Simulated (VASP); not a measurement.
# Sb in VASP: single point with LDA

Aim: the single point of Sb with LDA.

All numbers are computed with VASP 6.6.1; they aren't measurements. Logs are shortened: lines on timing, memory, paths and dates and some standing lists are left out, and cuts for length are marked.

### Step 1. The cell of the first run

The cell holds a slab with vacuum, 12 atoms: a = 3.353 Å, b = 3.353 Å, c = 41.084 Å, α = 90.00°, β = 90.00°, γ = 90.00°.

### Step 2. Single point, LDA

The input, INCAR:

```
SYSTEM = Sb
PREC = Accurate
ENCUT = 400
EDIFF = 1E-6
ISMEAR = -1
SIGMA = 0.02
LREAL = .FALSE.
LASPH = .TRUE.
NELM = 120
ALGO = Normal
ISIF = 2
LWAVE = .FALSE.
LCHARG = .TRUE.
LDIPOL = .TRUE.
IDIPOL = 3
DIPOL = 0.5 0.5 0.500
LELF = .TRUE.
LVHAR = .TRUE.
LVACPOTAV = .TRUE.
NBANDS = 42
GGA_COMPAT = .FALSE.
NELMDL = -8
```

The input, KPOINTS:

```
regular mesh
0
G
  15 15 1
  0 0 0
```

The input, POSCAR:

```
Sb
1.0
    2.3712425216     -2.3712425216      0.0000000000
    2.3712425216      2.3712425216      0.0000000000
    0.0000000000      0.0000000000     41.0836677376
Sb
12
Direct
    0.0000000000      0.0000000000      0.1825542950
    0.5000000000      0.5000000000      0.2402716959
    0.0000000000      0.0000000000      0.2979890968
    0.5000000000      0.5000000000      0.3557064977
    0.0000000000      0.0000000000      0.4134238986
    0.5000000000      0.5000000000      0.4711412995
    0.0000000000      0.0000000000      0.5288587005
    0.5000000000      0.5000000000      0.5865761014
    0.0000000000      0.0000000000      0.6442935023
    0.5000000000      0.5000000000      0.7020109032
    0.0000000000      0.0000000000      0.7597283041
    0.5000000000      0.5000000000      0.8174457050
```

Potentials or basis: VASP PAW LDA potentials, release 64 (Sb).

Launch:

```
$ cat potpaw_LDA.64/Sb/POTCAR > POTCAR
$ mpirun -np 1 vasp_std > vasp.out
```

OUTCAR:

```text
SYSTEM = Sb
   PREC = Accurate
   ENCUT = 400
   EDIFF = 1E-6
   ISMEAR = -1
   LREAL = .FALSE.
   LASPH = .TRUE.
   NELM = 120
   ISIF = 2
   NELMDL = -8

 ion  position               nearest neighbor table
   1  0.000  0.000  0.183-   2 3.35   2 3.35   2 3.35   2 3.35
   2  0.500  0.500  0.240-   1 3.35   1 3.35   1 3.35   1 3.35   3 3.35   3 3.35   3 3.35   3 3.35

   3  0.000  0.000  0.298-   4 3.35   4 3.35   4 3.35   4 3.35   2 3.35   2 3.35   2 3.35   2 3.35

   4  0.500  0.500  0.356-   3 3.35   3 3.35   3 3.35   3 3.35   5 3.35   5 3.35   5 3.35   5 3.35

   5  0.000  0.000  0.413-   6 3.35   6 3.35   6 3.35   6 3.35   4 3.35   4 3.35   4 3.35   4 3.35

   6  0.500  0.500  0.471-   5 3.35   5 3.35   5 3.35   5 3.35   7 3.35   7 3.35   7 3.35   7 3.35

   7  0.000  0.000  0.529-   8 3.35   8 3.35   8 3.35   8 3.35   6 3.35   6 3.35   6 3.35   6 3.35

   8  0.500  0.500  0.587-   7 3.35   7 3.35   7 3.35   7 3.35   9 3.35   9 3.35   9 3.35   9 3.35

   9  0.000  0.000  0.644-  10 3.35  10 3.35  10 3.35  10 3.35   8 3.35   8 3.35   8 3.35   8 3.35

  10  0.500  0.500  0.702-   9 3.35   9 3.35   9 3.35   9 3.35  11 3.35  11 3.35  11 3.35  11 3.35

  11  0.000  0.000  0.760-  12 3.35  12 3.35  12 3.35  12 3.35  10 3.35  10 3.35  10 3.35  10 3.35

  12  0.500  0.500  0.817-  11 3.35  11 3.35  11 3.35  11 3.35

  LATTYP: Found a simple tetragonal cell.
 ALAT       =     3.3534433337
 C/A-ratio  =    12.2511888972

  Lattice vectors:

 A1 = (   2.3712425216,  -2.3712425216,   0.0000000000)
 A2 = (   2.3712425216,   2.3712425216,   0.0000000000)
 A3 = (   0.0000000000,   0.0000000000,  41.0836677376)

Analysis of symmetry for initial positions (statically):
=====================================================================
 Subroutine PRICEL returns:
 Original cell was already a primitive cell.

 Routine SETGRP: Setting up the symmetry group for a
 simple tetragonal supercell.

 Subroutine GETGRP returns: Found 16 space group operations
 (whereof  8 operations were pure point group operations)
 out of a pool of 16 trial point group operations.

The static configuration has the point symmetry C_4v.
 The point group associated with its full space group is D_4h.

Analysis of symmetry for dynamics (positions and initial velocities):
=====================================================================
 Subroutine PRICEL returns:
 Original cell was already a primitive cell.

 Routine SETGRP: Setting up the symmetry group for a
 simple tetragonal supercell.

 Subroutine GETGRP returns: Found 16 space group operations
 (whereof  8 operations were pure point group operations)
 out of a pool of 16 trial point group operations.

The dynamic configuration has the point symmetry C_4v.
 The point group associated with its full space group is D_4h.

 Subroutine INISYM returns: Found 16 space group operations
 (whereof  8 operations are pure point group operations),
 and found     1 'primitive' translations

----------------------------------------------------------------------------------------

                                     Primitive cell

  volume of cell :     462.0098

  direct lattice vectors                    reciprocal lattice vectors
     2.371242522 -2.371242522  0.000000000     0.210859916 -0.210859916  0.000000000
     2.371242522  2.371242522  0.000000000     0.210859916  0.210859916  0.000000000
     0.000000000  0.000000000 41.083667738     0.000000000  0.000000000  0.024340573

  length of vectors
     3.353443334  3.353443334 41.083667738     0.298200954  0.298200954  0.024340573

  position of ions in fractional coordinates (direct lattice)
     0.000000000  0.000000000  0.182554295
     0.500000000  0.500000000  0.240271696
     0.000000000  0.000000000  0.297989097
     0.500000000  0.500000000  0.355706498
     0.000000000  0.000000000  0.413423899
     0.500000000  0.500000000  0.471141299
     0.000000000  0.000000000  0.528858701
     0.500000000  0.500000000  0.586576101
     0.000000000  0.000000000  0.644293502
     0.500000000  0.500000000  0.702010903
     0.000000000  0.000000000  0.759728304
     0.500000000  0.500000000  0.817445705

  ion indices of the primitive-cell ions
   primitive index   ion index
                 1           1
                 2           2
                 3           3
                 4           4
                 5           5
                 6           6
                 7           7
                 8           8
                 9           9
                10          10
                11          11
                12          12

----------------------------------------------------------------------------------------

 KPOINTS: regular mesh

Automatic generation of k-mesh.
 Grid dimensions read from file:
 generate k-points for:   15   15    1

 Generating k-lattice:

  Cartesian coordinates                     Fractional coordinates (reciprocal lattice)
     0.014057328 -0.014057328  0.000000000     0.066666667  0.000000000  0.000000000
     0.014057328  0.014057328  0.000000000     0.000000000  0.066666667  0.000000000
     0.000000000  0.000000000  0.024340573     0.000000000  0.000000000  1.000000000

  Length of vectors
     0.019880064  0.019880064  0.024340573

  Shift w.r.t. Gamma in fractional coordinates (k-lattice)
     0.000000000  0.000000000  0.000000000

 Subroutine IBZKPT returns following result:
 ===========================================

 Found     36 irreducible k-points:

 Following reciprocal coordinates:
            Coordinates               Weight
  0.000000  0.000000  0.000000      1.000000
  0.066667  0.000000  0.000000      4.000000
  0.133333  0.000000  0.000000      4.000000
  0.200000  0.000000  0.000000      4.000000
  0.266667  0.000000  0.000000      4.000000
  0.333333  0.000000  0.000000      4.000000
[... 16 lines left out ...]
  0.266667  0.200000  0.000000      8.000000
  0.333333  0.200000  0.000000      8.000000
 [... further k-points ...]
   k-points           NKPTS =     36   k-points in BZ     NKDIM =     36   number of bands    NBANDS=     42
   number of dos      NEDOS =    301   number of ions     NIONS =     12
   total plane-waves  NPLWV = 155520
   dimension x,y,z NGX =    24 NGY =   24 NGZ =  270
   dimension x,y,z NGXF=    48 NGYF=   48 NGZF=  540
   ions per type =              12
   NGX,Y,Z   is equivalent  to a cutoff of  11.90, 11.90, 10.93 a.u.
   NGXF,Y,Z  is equivalent  to a cutoff of  23.80, 23.80, 21.85 a.u.
 SYSTEM =  Sb
   PREC   = accura    normal or accurate (medium, high low for compatibility)
   ISTART =      0    job   : 0-new  1-cont  2-samecut
   ICHARG =      2    charge: 1-file 2-atom 10-const
   ISPIN  =      1    spin polarized calculation?
   LNONCOLLINEAR =      F non collinear calculations
   LSORBIT =      F    spin-orbit coupling
   LASPH  =      T    aspherical Exc in radial PAW
   ENCUT  =  400.0 eV  29.40 Ry    5.42 a.u.   5.47  5.47 67.00*2*pi/ulx,y,z
   NELM   =    120;   NELMIN=  2; NELMDL= -8     # of ELM steps
   EDIFF  = 0.1E-05   stopping-criterion for ELM
   LREAL  =      F    real-space projection
[... 7 lines left out ...]
   TEBEG  =    0.0;   TEEND  =   0.0 temperature during run
   PSTRESS=    0.0 pullay stress
   NELECT =      60.0000    total number of electrons
   NUPDOWN=      -1.0000    fix difference up-down
   EMIN   =  10.00;   EMAX   =-10.00  energy-range for DOS
   EFERMI =   0.00;   METHOD = LEGACY
   ISMEAR =    -1;   SIGMA  =   0.02  broadening in eV -4-tet -1-fermi 0-gaus
   EFERMI_NEDOS =   21; number of points for ismear=-14 and -15
   IALGO  =     38    algorithm
   IMIX   =      4    mixing-type and parameters
     AMIX     =   0.40;   BMIX     =  1.00
     AMIX_MAG =   1.60;   BMIX_MAG =  1.00
  volume/ion in A,a.u.               =      38.50       259.82
  Fermi-wavevector in a.u.,A,eV,Ry     =   0.829039  1.566656  9.351357  0.687305
  Thomas-Fermi vector in A             =   1.941518
   LORBIT       =      0    0 simple, 1 ext, 2 COOP (PROOUT), +10 PAW based schemes
   GGA     = CA    functional components
   LHFCALC =     F    Hartree Fock is set to
   AEXX    =    0.0000 exact exchange contribution
   IVDW    =     0    specifies the selected vdW correction
   LEPSILON=     F    determine dielectric tensor
   LRPA    =     F    only Hartree local field effects (RPA)
 non-spin polarized calculation
  energy-cutoff  :      400.00
  volume of cell :      462.01
 maximum number of plane-waves:      8517
 NGX is ok and might be reduce to    24

 dipolmoment           0.000000      0.000000     -0.000000 electrons x Angstroem

 number of electron      60.0000014 magnetization

 dipolmoment           0.000000      0.000000      0.000000 electrons x Angstroem

 Free energy of the ion-electron system (eV)
  ---------------------------------------------------
  ext. energy  EPLUGINS =         0.00000000
  ---------------------------------------------------
  free energy    TOTEN  =       -53.56341914 eV

  energy without entropy =      -53.54684610  energy(sigma->0) =      -53.55513262

 E-fermi :   4.5123     XC(G=0):  -7.6371

 val. band max:        4.5116037558   @ k =   0.4000   0.2000   0.0000
 cond. band min:       4.5152334306   @ k =   0.2000   0.0667   0.0000
 fundamental gap:      0.0036296748
 Fermi energy:         4.5123447635

 k-point     1 :       0.0000    0.0000    0.0000
  band No.  band energies     occupation
      1      -8.4884      2.00000
      2      -8.3575      2.00000
      3      -8.1385      2.00000
      4      -7.8380      2.00000
      5      -7.4371      2.00000
      6      -6.9670      2.00000
[... 34 lines left out ...]
     41       8.5455      0.00000
     42       8.7268      0.00000

 k-point     2 :       0.0667    0.0000    0.0000
  band No.  band energies     occupation
      1      -8.4295      2.00000
      2      -8.2987      2.00000
      3      -8.0800      2.00000
      4      -7.7801      2.00000
      5      -7.3799      2.00000
      6      -6.9109      2.00000
[... 34 lines left out ...]
     41       8.4889      0.00000
     42       8.5939      0.00000

 k-point     3 :       0.1333    0.0000    0.0000
  band No.  band energies     occupation
      1      -8.2529      2.00000
      2      -8.1227      2.00000
      3      -7.9050      2.00000
      4      -7.6068      2.00000
      5      -7.2091      2.00000
      6      -6.7438      2.00000
[... 34 lines left out ...]
     41       8.2350      0.00000
     42       8.3273      0.00000

 k-point     4 :       0.2000    0.0000    0.0000
  band No.  band energies     occupation
      1      -7.9598      2.00000
      2      -7.8307      2.00000
      3      -7.6151      2.00000
      4      -7.3203      2.00000
      5      -6.9277      2.00000
      6      -6.4698      2.00000
[... 844 lines left out ...]
     41       6.8135      0.00000
     42       7.1182      0.00000

 k-point    23 :       0.2667    0.2000    0.0000
  band No.  band energies     occupation
      1      -7.0268      2.00000
      2      -6.9023      2.00000
      3      -6.6948      2.00000
      4      -6.4130      2.00000
      5      -6.0397      2.00000
      6      -5.6096      2.00000
[... 34 lines left out ...]
     41       6.8276      0.00000
     42       6.8972      0.00000

 k-point    24 :       0.3333    0.2000    0.0000
  band No.  band energies     occupation
      1      -6.5130      2.00000
      2      -6.3926      2.00000
      3      -6.1926      2.00000
      4      -5.9232      2.00000
      5      -5.5690      2.00000
      6      -5.1677      2.00000
[... 34 lines left out ...]
     41       6.3944      0.00000
     42       6.5487      0.00000

 [... further k-points ...]
[... 5 lines left out ...]
  --------------------------------------------------------------------------------------
  -------------------------------------------------------------------------------------
  Total       -7.3317720     -7.3317720     -4.7367044      0.0000000      0.0000000      0.0000000
  in kB      -25.4254342    -25.4254342    -16.4261475      0.0000000      0.0000000      0.0000000
  external PRESSURE =     -22.4256720 kB  Pullay stress =       0.0000000 kB

 VOLUME and BASIS-vectors are now :
 -----------------------------------------------------------------------------
  energy-cutoff  :      400.00
  volume of cell :      462.01
      direct lattice vectors                 reciprocal lattice vectors
     2.371242522 -2.371242522  0.000000000     0.210859916 -0.210859916  0.000000000
     2.371242522  2.371242522  0.000000000     0.210859916  0.210859916  0.000000000
     0.000000000  0.000000000 41.083667738     0.000000000  0.000000000  0.024340573

 POSITION                                       TOTAL-FORCE (eV/Angst)
 -----------------------------------------------------------------------------------
      0.00000      0.00000      7.50000        -0.000000      0.000000      0.407408
      2.37124      0.00000      9.87124         0.000000     -0.000000     -0.291162
      0.00000      0.00000     12.24249        -0.000000      0.000000      0.002323
      2.37124      0.00000     14.61373        -0.000000      0.000000      0.050524
      0.00000      0.00000     16.98497        -0.000000      0.000000     -0.034704
      2.37124      0.00000     19.35621         0.000000     -0.000000     -0.041200
      0.00000      0.00000     21.72746        -0.000000      0.000000      0.041200
      2.37124      0.00000     24.09870         0.000000     -0.000000      0.034704
      0.00000      0.00000     26.46994        -0.000000      0.000000     -0.050524
      2.37124      0.00000     28.84118         0.000000     -0.000000     -0.002323
      0.00000      0.00000     31.21243        -0.000000      0.000000      0.291162
      2.37124      0.00000     33.58367         0.000000     -0.000000     -0.407408
 -----------------------------------------------------------------------------------
    total drift:                               -0.000000     -0.000000     -0.000000

  FREE ENERGIE OF THE ION-ELECTRON SYSTEM (eV)
  ---------------------------------------------------
  free  energy   TOTEN  =       -53.5634191427 eV

  energy  without entropy=      -53.5468461017  energy(sigma->0) =      -53.55513262

 vacuum level on the upper side and lower side of the slab         9.079         9.079
```

It took 34 min on 1 thread of Intel Xeon 8259CL, shared host; peak memory 0.5 GiB.

What came out:

```
Free energy   : -53.5634 eV
Largest force : 0.407 eV/Å
```

Forces in eV/Å, atoms in the order of the input:
```
Sb   0.000  0.000  0.407
Sb   0.000  0.000 -0.291
Sb   0.000  0.000  0.002
Sb   0.000  0.000  0.051
Sb   0.000  0.000 -0.035
Sb   0.000  0.000 -0.041
Sb   0.000  0.000  0.041
Sb   0.000  0.000  0.035
Sb   0.000  0.000 -0.051
Sb   0.000  0.000 -0.002
Sb   0.000  0.000  0.291
Sb   0.000  0.000 -0.407
```

Levels at points of the mesh, in eV from the Fermi level:
```csv
k point,band 24,band 25,band 26,band 27,band 28,band 29,band 30,band 31,band 32,band 33
"(0.00, 0.00, 0.00)",0.75,0.86,1.07,1.07,1.49,1.49,1.83,1.97,1.97,2.51
```

Caveat: the highest band isn't always empty, so the run may have too few bands; spin-orbit coupling is left out, which moves the levels of the heavy elements.

Refining the calculation:

The output of the VASP run above holds a warning:

```
Your highest band is occupied at some k-points! Unless you are
performing a calculation for an insulator or semiconductor, without
unoccupied bands, you have included TOO FEW BANDS!! Please increase
the parameter NBANDS in file INCAR to ensure that the highest band
is unoccupied at all k-points. It is always recommended to include
a few unoccupied bands to accelerate the convergence of
molecular-dynamics runs (even for insulators or semiconductors),
since the presence of unoccupied bands improves wavefunction
prediction and helps to suppress 'band-crossings'.
```

With 42 bands the highest one wasn't always empty. A run without an empty band can't tell whether further states should be occupied, and if they should, its results are off.

The run was repeated with this line in the INCAR, and nothing else changed:

```
NBANDS = 59
```

The warning no longer appears.

|  | first run | second run |
| --- | --- | --- |
| energy per atom, σ → 0 (eV) | -4.4629 | -4.4630 |
| pressure (GPa) | -2.24 | -2.25 |
| largest force on an atom (eV/Å) | 0.407 | 0.410 |

Here the values hardly move, which could only be known by checking.

Both runs used VASP 6.6.1, the later one in a build with local bug fixes. The second took 8.4 min on one core of an Intel Xeon 6975P-C, on a shared host.
